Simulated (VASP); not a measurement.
# Quasiparticle energies of VBiO4 (Dreyerite) in VASP, part 5 of 6

How does the gap of VBiO4 (Dreyerite) change from the starting functional to GW? The cell has space group I4_1/amd. The start is a cell from a database of measured crystal structures.

VASP 6.6.1, plane waves and PAW; the level of theory is named at each step.

So far, quasiparticle gap on the mesh (eV): step 4 (evGW0, evGW0 on r2SCAN+U) 5.40; step 5 (QPGW0, QPGW0 on r2SCAN+U) 5.63. Also gap on the k-mesh (eV): step 2 (ground state) 3.76.

### Step 6. Orbitals for another starting point

This step: LDA, spin-polarised from an antiferromagnetic start; plane waves and PAW (V_sv_GW, Bi_d_GW, O_GW) (VASP 6.6.1).

A hybrid converges faster from good orbitals, so a cheap LDA run writes WAVECAR first.

INCAR

```
SYSTEM = VBiO4
PREC = Accurate
ENCUT = 440
EDIFF = 1E-05
NELM = 100
ISMEAR = 0
SIGMA = 0.01
LREAL = .FALSE.
ALGO = Normal
GGA = CA
NBANDS = 72
ISPIN = 2
MAGMOM = 2 -2 0 0 0 0 0 0 0 0 0 0
LMAXMIX = 4
LORBIT = 11
LWAVE = .TRUE.
LCHARG = .FALSE.
NCORE = 4
```

POSCAR

```
VBiO4
1.0
   -3.6515000000      3.6515000000      3.2920000000
    3.6515000000     -3.6515000000      3.2920000000
    3.6515000000      3.6515000000     -3.2920000000
V Bi O
2 2 8
Direct
    0.5000000000      0.5000000000      0.0000000000
    0.2500000000      0.7500000000      0.5000000000
    0.7500000000      0.2500000000      0.5000000000
    0.0000000000      0.0000000000      0.0000000000
    0.1550000000      0.3330000000      0.8220000000
    0.0830000000      0.7610000000      0.6780000000
    0.5110000000      0.3330000000      0.1780000000
    0.0830000000      0.4050000000      0.3220000000
    0.5950000000      0.9170000000      0.6780000000
    0.6670000000      0.8450000000      0.1780000000
    0.2390000000      0.9170000000      0.3220000000
    0.6670000000      0.4890000000      0.8220000000
```

KPOINTS

```
Automatic mesh
0
Gamma
2 2 2
0 0 0
```

PAW data sets: V_sv_GW, Bi_d_GW and O_GW (PBE family, release 64).

Command:

```bash
$ mpirun -np 16 vasp_std
```

The program printed:

```text
[banner, memory and clock lines left out]
running   16 mpi-ranks, on    1 nodes
 distrk:  each k-point on   16 cores,    1 groups
 distr:  one band on    4 cores,    4 groups

 POSCAR found type information on POSCAR V BiO
 POSCAR found :  3 types and      12 ions
 [... a notice as in an earlier step ...]

 LDA part: xc-table for (Slater(with rela. corr.)+CA(PZ))
 , standard interpolation
 POSCAR, INCAR and KPOINTS ok, starting setup
 FFT: planning ... GRIDC
 FFT: planning ... GRID_SOFT
 FFT: planning ... GRID
 WAVECAR not read
 entering main loop
       N       E                     dE             d eps       ncg     rms          rms(c)
DAV:   1     0.221371607536E+04    0.22137E+04   -0.43101E+04  1440   0.207E+03
DAV:   2     0.424524725919E+03   -0.17892E+04   -0.16914E+04  1456   0.894E+02
DAV:   3    -0.637298500775E+02   -0.48825E+03   -0.46116E+03  1904   0.478E+02
[... 3 lines left out ...]
DAV:   7    -0.105297761926E+03    0.84952E+01   -0.69674E+01  2040   0.174E+02    0.201E+01
DAV:   8    -0.103485917510E+03    0.18118E+01   -0.78800E+00  2000   0.237E+01    0.119E+01
DAV:   9    -0.103009182882E+03    0.47673E+00   -0.33231E+00  1984   0.329E+01    0.623E+00
DAV:  10    -0.102658804377E+03    0.35038E+00   -0.64895E-01  2016   0.139E+01    0.211E+00
DAV:  11    -0.102624022255E+03    0.34782E-01   -0.78022E-02  2104   0.313E+00    0.112E+00
DAV:  12    -0.102605798130E+03    0.18224E-01   -0.46210E-02  1960   0.371E+00    0.183E-01
DAV:  13    -0.102606188223E+03   -0.39009E-03   -0.54118E-03  1864   0.558E-01    0.148E-01
DAV:  14    -0.102606075872E+03    0.11235E-03   -0.30141E-04  2088   0.246E-01    0.869E-02
DAV:  15    -0.102605999058E+03    0.76814E-04   -0.14001E-04  1864   0.214E-01    0.155E-02
DAV:  16    -0.102606000663E+03   -0.16049E-05   -0.11276E-05   904   0.444E-02
   1 F= -.10260600E+03 E0= -.10260600E+03  d E =-.771976E-50  mag=     0.0000
 writing wavefunctions
```

Run time: 11 s. Hardware: 16 MPI ranks of AMD EPYC 7R43, shared host; peak memory 1.7 GiB; 2.8 min of CPU time.

From OUTCAR (step 6):

```text
   k-points           NKPTS =      4   k-points in BZ     NKDIM =      4   number of bands    NBANDS=     72

   NELECT =     108.0000    total number of electrons

 E-fermi :   1.1078

 spin component 1
 k-point     1 :       0.0000    0.0000    0.0000
  band No.  band energies     occupation
    ...
     50       0.3569      1.00000
     51       0.4818      1.00000
     52       0.6298      1.00000
     53       0.6298      1.00000
     54       0.8597      1.00000
     55       4.3840      0.00000
     56       4.8228      0.00000
     57       4.9727      0.00000
     58       4.9774      0.00000
     59       5.3668      0.00000
    ...

 k-point     2 :       0.5000    0.0000    0.0000
  band No.  band energies     occupation
    ...
     50       0.1738      1.00000
     51       0.3229      1.00000
     52       0.5080      1.00000
     53       0.7186      1.00000
     54       1.0031      1.00000
     55       3.8671      0.00000
     56       4.3729      0.00000
     57       4.6041      0.00000
     58       4.7966      0.00000
     59       5.4635      0.00000
    ...

  Total       -7.8723892     -7.8723892    -12.7567226      0.0000000      0.0000000      0.0000000
  in kB      -71.8380796    -71.8380796   -116.4091895      0.0000000      0.0000000      0.0000000
  external PRESSURE =     -86.6951162 kB  Pullay stress =       0.0000000 kB

 POSITION                                       TOTAL-FORCE (eV/Angst)
 -----------------------------------------------------------------------------------
      0.00000      0.00000      3.29200         0.000000     -0.000000      0.000000
      3.65150      0.00000      1.64600         0.000000     -0.000000     -0.000000
      0.00000      3.65150      1.64600         0.000000     -0.000000     -0.000000
      0.00000      0.00000      0.00000         0.000000     -0.000000      0.000000
      3.65150      2.35157     -1.09953         0.000000     -0.618385     -0.409964
      4.95143     -0.00000      0.54647         0.618385     -0.000000     -0.409964
     -0.00000      1.29993      2.19247         0.000000      0.618385     -0.409964
      2.35157      0.00000      0.54647        -0.618385     -0.000000     -0.409964
      3.65150      1.29993      2.74553        -0.000000      0.618385      0.409964
      1.29993      0.00000      4.39153         0.618385     -0.000000      0.409964
      3.65150     -1.29993      2.74553         0.000000     -0.618385      0.409964
      2.35157      3.65150      1.09953        -0.618385     -0.000000      0.409964
 -----------------------------------------------------------------------------------
    total drift:                               -0.000000     -0.000000      0.000000

  FREE ENERGIE OF THE ION-ELECTRON SYSTEM (eV)
  ---------------------------------------------------
  free  energy   TOTEN  =      -102.6060006625 eV

  energy  without entropy=     -102.6060006625  energy(sigma->0) =     -102.60600066

 magnetization (x)
# of ion       s       p       d       f       tot
--------------------------------------------------
    1        0.000   0.000  -0.000   0.000  -0.000
    2       -0.000  -0.000   0.000  -0.000   0.000
    3       -0.000  -0.000   0.000   0.000  -0.000
    4        0.000   0.000  -0.000  -0.000   0.000
    5       -0.000   0.000   0.000   0.000   0.000
    6        0.000  -0.000   0.000   0.000  -0.000
    7       -0.000   0.000   0.000   0.000   0.000
    8        0.000  -0.000   0.000   0.000  -0.000
    9        0.000  -0.000   0.000   0.000  -0.000
   10       -0.000   0.000   0.000   0.000   0.000
   11        0.000  -0.000   0.000   0.000  -0.000
   12       -0.000   0.000   0.000   0.000   0.000
--------------------------------------------------
tot          0.000   0.000   0.000   0.000   0.000

[... 8 parts as in an earlier step ...]

[... 7 further parts left out ...]
```

The PAW data sets were made with PBE, though LDA sets exist; this is a small mismatch.

Numbers from this step:

| Item | Value |
| --- | --- |
| free energy (TOTEN) | -102.6060 eV |
| Fermi energy | 1.108 eV |
| pressure | -8.670 GPa |
| gap on the k-mesh | 2.864 eV |
| least direct gap on the k-mesh | 2.864 eV |

### Step 7. Another starting point

This step: HSE06, spin-polarised from an antiferromagnetic start; plane waves and PAW (V_sv_GW, Bi_d_GW, O_GW) (VASP 6.6.1).

To see how much the result owes to its start, the ground state is made again with HSE06. A small SIGMA keeps every occupation at zero or full.

INCAR

```
SYSTEM = VBiO4
PREC = Accurate
ENCUT = 440
EDIFF = 1E-08
NELM = 100
ISMEAR = 0
SIGMA = 0.01
LREAL = .FALSE.
ALGO = Normal
LHFCALC = .TRUE.
AEXX = 0.25
GGA = PE
HFSCREEN = 0.2
LASPH = .TRUE.
NBANDS = 72
ISPIN = 2
MAGMOM = 2 -2 0 0 0 0 0 0 0 0 0 0
LMAXMIX = 4
PRECFOCK = Fast
LORBIT = 11
LWAVE = .TRUE.
LCHARG = .FALSE.
```

POSCAR is that of step 6.

KPOINTS is that of step 6.

The run starts from files that an earlier step left in the folder.

Command:

```bash
$ mpirun -np 16 vasp_std
```

The program printed:

```text
[banner, memory and clock lines left out]
running   16 mpi-ranks, on    1 nodes
 distrk:  each k-point on   16 cores,    1 groups
 distr:  one band on    1 cores,   16 groups

 POSCAR found type information on POSCAR V BiO
 POSCAR found :  3 types and      12 ions
 [... a notice as in an earlier step ...]

 LDA part: xc-table for (Slater+PW92), standard interpolation
 [... a notice as in an earlier step ...]

 found WAVECAR, reading the header
  number of bands has changed, file:    72 present:    80
  trying to continue reading WAVECAR, but it might fail
 POSCAR, INCAR and KPOINTS ok, starting setup
 FFT: planning ... GRIDC
 FFT: planning ... GRID_SOFT
 FFT: planning ... GRID
 reading WAVECAR
 random initialization beyond band           72
 the WAVECAR file was read successfully
 initial charge from wavefunction
 entering main loop
       N       E                     dE             d eps       ncg     rms          rms(c)
DAV:   1    -0.115403584510E+03   -0.11540E+03   -0.66339E+00  1776   0.403E+01    0.577E+00
DAV:   2    -0.114830280578E+03    0.57330E+00   -0.25029E+00  2144   0.266E+01    0.334E+00
DAV:   3    -0.114772788940E+03    0.57492E-01   -0.51912E-01  1968   0.136E+01    0.145E+00
[... 10 lines left out ...]
DAV:  14    -0.114787763179E+03   -0.42810E-06   -0.10476E-07  1984   0.346E-03    0.396E-03
DAV:  15    -0.114787763405E+03   -0.22593E-06   -0.32875E-08  1472   0.123E-03    0.233E-03
DAV:  16    -0.114787763526E+03   -0.12129E-06   -0.11447E-08  1216   0.843E-04    0.142E-03
DAV:  17    -0.114787763591E+03   -0.65100E-07   -0.84032E-09  1088   0.118E-03    0.857E-04
DAV:  18    -0.114787763629E+03   -0.38061E-07   -0.14803E-08  1216   0.909E-04    0.525E-04
DAV:  19    -0.114787763650E+03   -0.20889E-07   -0.37113E-09  1024   0.724E-04    0.317E-04
DAV:  20    -0.114787763661E+03   -0.10712E-07   -0.29333E-09  1024   0.577E-04    0.195E-04
DAV:  21    -0.114787763667E+03   -0.60936E-08   -0.21687E-09   944   0.606E-04
   1 F= -.11478776E+03 E0= -.11478776E+03  d E =0.000000E+00  mag=     0.0000
 writing wavefunctions
```

The job ended after 8.4 min (16 MPI ranks; peak memory 4.7 GiB; 2.2 h of CPU time).

From OUTCAR (step 7):

```text
   k-points           NKPTS =      4   k-points in BZ     NKDIM =      8   number of bands    NBANDS=     80

   NELECT =     108.0000    total number of electrons

  exchange ACFDT corr.  =         0.00000000  see jH, gK, PRB 81, 115126

 E-fermi :   0.8695

 spin component 1
 k-point     1 :       0.0000    0.0000    0.0000
  band No.  band energies     occupation
    ...
     50      -0.4176      1.00000
     51      -0.3041      1.00000
     52      -0.0736      1.00000
     53      -0.0736      1.00000
     54       0.1003      1.00000
     55       5.3129      0.00000
     56       5.6902      0.00000
     57       5.9142      0.00000
     58       5.9806      0.00000
     59       6.3961      0.00000
    ...

 k-point     2 :       0.5000    0.0000    0.0000
  band No.  band energies     occupation
    ...
     50      -0.5315      1.00000
     51      -0.4548      1.00000
     52      -0.0934      1.00000
     53      -0.0483      1.00000
     54       0.5172      1.00000
     55       4.7782      0.00000
     56       5.3237      0.00000
     57       5.5140      0.00000
     58       5.7131      0.00000
     59       6.3194      0.00000
    ...

 POSITION                                       TOTAL-FORCE (eV/Angst)
 -----------------------------------------------------------------------------------
      0.00000      0.00000      3.29200         0.000000     -0.000000     -0.000000
      3.65150      0.00000      1.64600         0.000000     -0.000000     -0.000000
      0.00000      3.65150      1.64600         0.000000     -0.000000     -0.000000
      0.00000      0.00000      0.00000         0.000000     -0.000000     -0.000000
      3.65150      2.35157     -1.09953         0.000000     -0.316436     -0.121451
      4.95143     -0.00000      0.54647         0.316436     -0.000000     -0.121451
     -0.00000      1.29993      2.19247         0.000000      0.316436     -0.121451
      2.35157      0.00000      0.54647        -0.316436     -0.000000     -0.121451
      3.65150      1.29993      2.74553         0.000000      0.316436      0.121451
      1.29993      0.00000      4.39153         0.316436     -0.000000      0.121451
      3.65150     -1.29993      2.74553         0.000000     -0.316436      0.121451
      2.35157      3.65150      1.09953        -0.316436     -0.000000      0.121451
 -----------------------------------------------------------------------------------
    total drift:                                0.000001      0.000000      0.000001

  FREE ENERGIE OF THE ION-ELECTRON SYSTEM (eV)
  ---------------------------------------------------
  free  energy   TOTEN  =      -114.7877636670 eV

  energy  without entropy=     -114.7877636670  energy(sigma->0) =     -114.78776367

 magnetization (x)
# of ion       s       p       d       f       tot
--------------------------------------------------
    1       -0.000   0.000   0.000   0.000   0.000
    2        0.000  -0.000  -0.000  -0.000  -0.000
    3        0.000  -0.000  -0.000   0.000   0.000
    4       -0.000   0.000   0.000  -0.000  -0.000
    5        0.000  -0.000   0.000   0.000   0.000
    6       -0.000   0.000   0.000   0.000  -0.000
    7        0.000  -0.000   0.000   0.000   0.000
    8       -0.000   0.000   0.000   0.000  -0.000
    9       -0.000   0.000   0.000   0.000  -0.000
   10        0.000  -0.000   0.000   0.000   0.000
   11       -0.000   0.000   0.000   0.000  -0.000
   12        0.000  -0.000   0.000   0.000   0.000
--------------------------------------------------
tot          0.000   0.000   0.000   0.000   0.000

[... 8 parts as in an earlier step ...]

[... 7 further parts left out ...]
```

The k-mesh is coarse for exact exchange; levels may shift by about 0.1 eV on a finer one.

Numbers from this step:

```yaml
free_energy_toten: -114.7878 eV
fermi_energy: 0.8695 eV
gap_on_the_k_mesh: 4.261 eV
least_direct_gap_on_the_k_mesh: 4.261 eV
```

### Step 8. Empty bands, functional HSE06

ALGO = Exact makes the empty bands from the converged ground state in one step. LOPTICS writes the k-derivatives of the orbitals (WAVEDER), which give the long-wavelength limit of the screening.

INCAR

```
SYSTEM = VBiO4
PREC = Accurate
ENCUT = 440
ISMEAR = 0
SIGMA = 0.01
LREAL = .FALSE.
LHFCALC = .TRUE.
AEXX = 0.25
GGA = PE
HFSCREEN = 0.2
LASPH = .TRUE.
NBANDS = 672
ISPIN = 2
MAGMOM = 2 -2 0 0 0 0 0 0 0 0 0 0
LMAXMIX = 4
PRECFOCK = Fast
ALGO = Exact
NELM = 1
LWAVE = .TRUE.
LCHARG = .FALSE.
LOPTICS = .TRUE.
NEDOS = 1000
CSHIFT = 0.1
```

POSCAR is that of step 7.

KPOINTS is that of step 7.

The run starts from files that an earlier step left in the folder.

Command:

```bash
$ mpirun -np 16 vasp_std
```

The program printed:

```text
[banner, memory and clock lines left out]
running   16 mpi-ranks, on    1 nodes
[...]
[... a notice as in an earlier step ...]

 LDA part: xc-table for (Slater+PW92), standard interpolation
 found WAVECAR, reading the header
  number of bands has changed, file:    80 present:   672
  trying to continue reading WAVECAR, but it might fail
 POSCAR, INCAR and KPOINTS ok, starting setup
[...]
reading WAVECAR
 random initialization beyond band           80
 the WAVECAR file was read successfully
 initial charge from wavefunction
 entering main loop
       N       E                     dE             d eps       ncg     rms          rms(c)
DIA:   1    -0.114787763678E+03   -0.11479E+03    0.00000E+00     0   0.000E+00
   1 F= -.11478776E+03 E0= -.11478776E+03  d E =-.388720E-77  mag=     0.0000
 writing wavefunctions
 optical routines
 imaginary and real dielectric function
 recalculating local potential from charge density
 direction            1
 direction            2
 direction            3
```

The job ended after 20 min (16 MPI ranks; peak memory 9.4 GiB; 5.3 h of CPU time).

OUTCAR, selected parts (step 8):

```text
 POSITION                                       TOTAL-FORCE (eV/Angst)
 -----------------------------------------------------------------------------------
      0.00000      0.00000      3.29200        -0.000000      0.000000     -0.000000
      3.65150      0.00000      1.64600         0.000000      0.000000     -0.000000
      0.00000      3.65150      1.64600        -0.000000      0.000000     -0.000000
      0.00000      0.00000      0.00000         0.000000      0.000000     -0.000000
      3.65150      2.35157     -1.09953         0.000000     -0.316461     -0.121447
      4.95143     -0.00000      0.54647         0.316461      0.000000     -0.121447
     -0.00000      1.29993      2.19247         0.000000      0.316461     -0.121447
      2.35157      0.00000      0.54647        -0.316461      0.000000     -0.121447
      3.65150      1.29993      2.74553        -0.000000      0.316461      0.121447
      1.29993      0.00000      4.39153         0.316461      0.000000      0.121447
      3.65150     -1.29993      2.74553         0.000000     -0.316461      0.121447
      2.35157      3.65150      1.09953        -0.316461      0.000000      0.121447
 -----------------------------------------------------------------------------------
    total drift:                                0.000001      0.000001      0.000000

  FREE ENERGIE OF THE ION-ELECTRON SYSTEM (eV)
  ---------------------------------------------------
  free  energy   TOTEN  =      -114.7877636778 eV

  energy  without entropy=     -114.7877636778  energy(sigma->0) =     -114.78776368

[... 2 parts as in an earlier step ...]

[... 1 further part left out ...]
[key lines of the parts left out:]
E-fermi :   0.6485
```

### Correction: the frequency grid was too coarse

The main run discussed here is from an earlier part, so its input isn't shown above.

The log of the run of evGW0 on r2SCAN+U for VBiO4 with 672 bands and a gap of 5.404 eV holds a warning that should have been acted on:

```text
 -----------------------------------------------------------------------------
|                                                                             |
|           W    W    AA    RRRRR   N    N  II  N    N   GGGG   !!!           |
|           W    W   A  A   R    R  NN   N  II  NN   N  G    G  !!!           |
|           W    W  A    A  R    R  N N  N  II  N N  N  G       !!!           |
|           W WW W  AAAAAA  RRRRR   N  N N  II  N  N N  G  GGG   !            |
|           WW  WW  A    A  R   R   N   NN  II  N   NN  G    G                |
|           W    W  A    A  R    R  N    N  II  N    N   GGGG   !!!           |
|                                                                             |
|     Automatic setting of frequency mesh for GW failed. Frequency mesh       |
|     properly not suitable for determining QP energies. Consider             |
|     increasing number of kpoints.                                           |
|                                                                             |
 -----------------------------------------------------------------------------
```

NOMEGA = 48 has to cover frequencies up to 316 eV, and near 10 eV its points are 2.14 eV apart. Its first step, 2.21 eV, is too large beside a starting gap of 3.76 eV. The warning suggests more k points, but the grid itself can be refined on the same mesh. A coarse grid also brings a wide broadening, because the default CSHIFT goes as OMEGAMAX/NOMEGA, and that shifts the quasiparticle levels.

The rerun takes more frequencies, sets the end of the grid's dense part (OMEGAMAX), and fixes CSHIFT so that grid and broadening can be tested one at a time. After a fresh ground state and empty bands, the GW step runs with these changes:

```diff
-NOMEGA = 48
+NOMEGA = 384
+MAXMEM = 1400
+OMEGAMAX = 30
+CSHIFT = 0.2
```

MAXMEM only caps each rank's memory. All runs of the test:

| run | NOMEGA | OMEGAMAX (eV) | CSHIFT (eV) | spacing near 10 eV (eV) | grid warning | gap (eV) | wall time |
| --- | --- | --- | --- | --- | --- | --- | --- |
| first run | 48 | default | default | 2.14 | yes | 5.404 | 16 min |
| the same again | 48 | default | default | 2.14 | yes | 5.403 | 12 min |
| test | 192 | 30 | 0.4 | 0.30 | no | 4.373 | 18 min |
| test | 192 | 30 | 0.2 | 0.30 | no | 4.347 | 17 min |
| rerun | 384 | 30 | 0.2 | 0.15 | no | 4.358 | 25 min |

Doubling the grid from 192 to 384 points moves the gap by 11 meV, and the warning is gone. Halving the broadening from 0.4 to 0.2 eV moves it by 26 meV. The rerun is thus converged in the frequency integration to about 0.03 eV. The first run was on 16 MPI ranks of AMD EPYC 7R43 (Zen 3), shared host. The new runs used another build of VASP 6.6.1, on 32 MPI ranks of AMD EPYC (Zen 3) in a virtual machine, shared host.

Each of these GW runs was repeated in this way:

| run | first gap (eV) | rerun (eV) | change (eV) | NOMEGA | last doubling (eV) | wall time, on various hosts |
| --- | --- | --- | --- | --- | --- | --- |
| evGW0 on r2SCAN+U | 5.404 | 4.358 | -1.046 | 48 → 384 | +0.011 | 16 min (16 ranks) → 25 min (32 ranks) |
| QPGW0 on r2SCAN+U | 5.634 | 4.872 | -0.762 | 48 → 768 | -0.037 | 37 min (16 ranks) → 31 min (16 ranks) |

The gaps move by -1.046 to -0.762 eV. The reruns' values replace the first ones, but for the doubts below. Any other number above that rests on the quasiparticle levels is still that of the coarse grid. The reruns keep the bands, response cutoff and k mesh of the first, so they say nothing about convergence in those.

- QPGW0 on r2SCAN+U. Iterated levels are sensitive to grid and broadening: over the finer runs of its series the gap ranges from 4.87 to 4.91 eV, so the rerun's is at least that uncertain. The last of its 4 passes still moves the gap by 0.09 eV, so it hasn't reached self-consistency.

(Continued in part 6 of 6.)

[Lines on the potential files, build, host, timing and source positions are cut from VASP's logs without a mark.]

[Logs are printed without paths, hosts, clocks, repeated set-up lines and the standing remarks that a program may print on its own settings, such as how far it seeks lower states.]

[Hosts, paths, dates, database ids (printed as entryN), source tags and the programs' standing remarks are cut or masked in the printed files.]

[Pressures printed for these runs are not shown converged in the cutoff: they can be off by several GPa and have the wrong sign.]

[In band tables of VASP the shares of atoms and orbitals are scaled to a sum of 1 inside the atoms' spheres.]
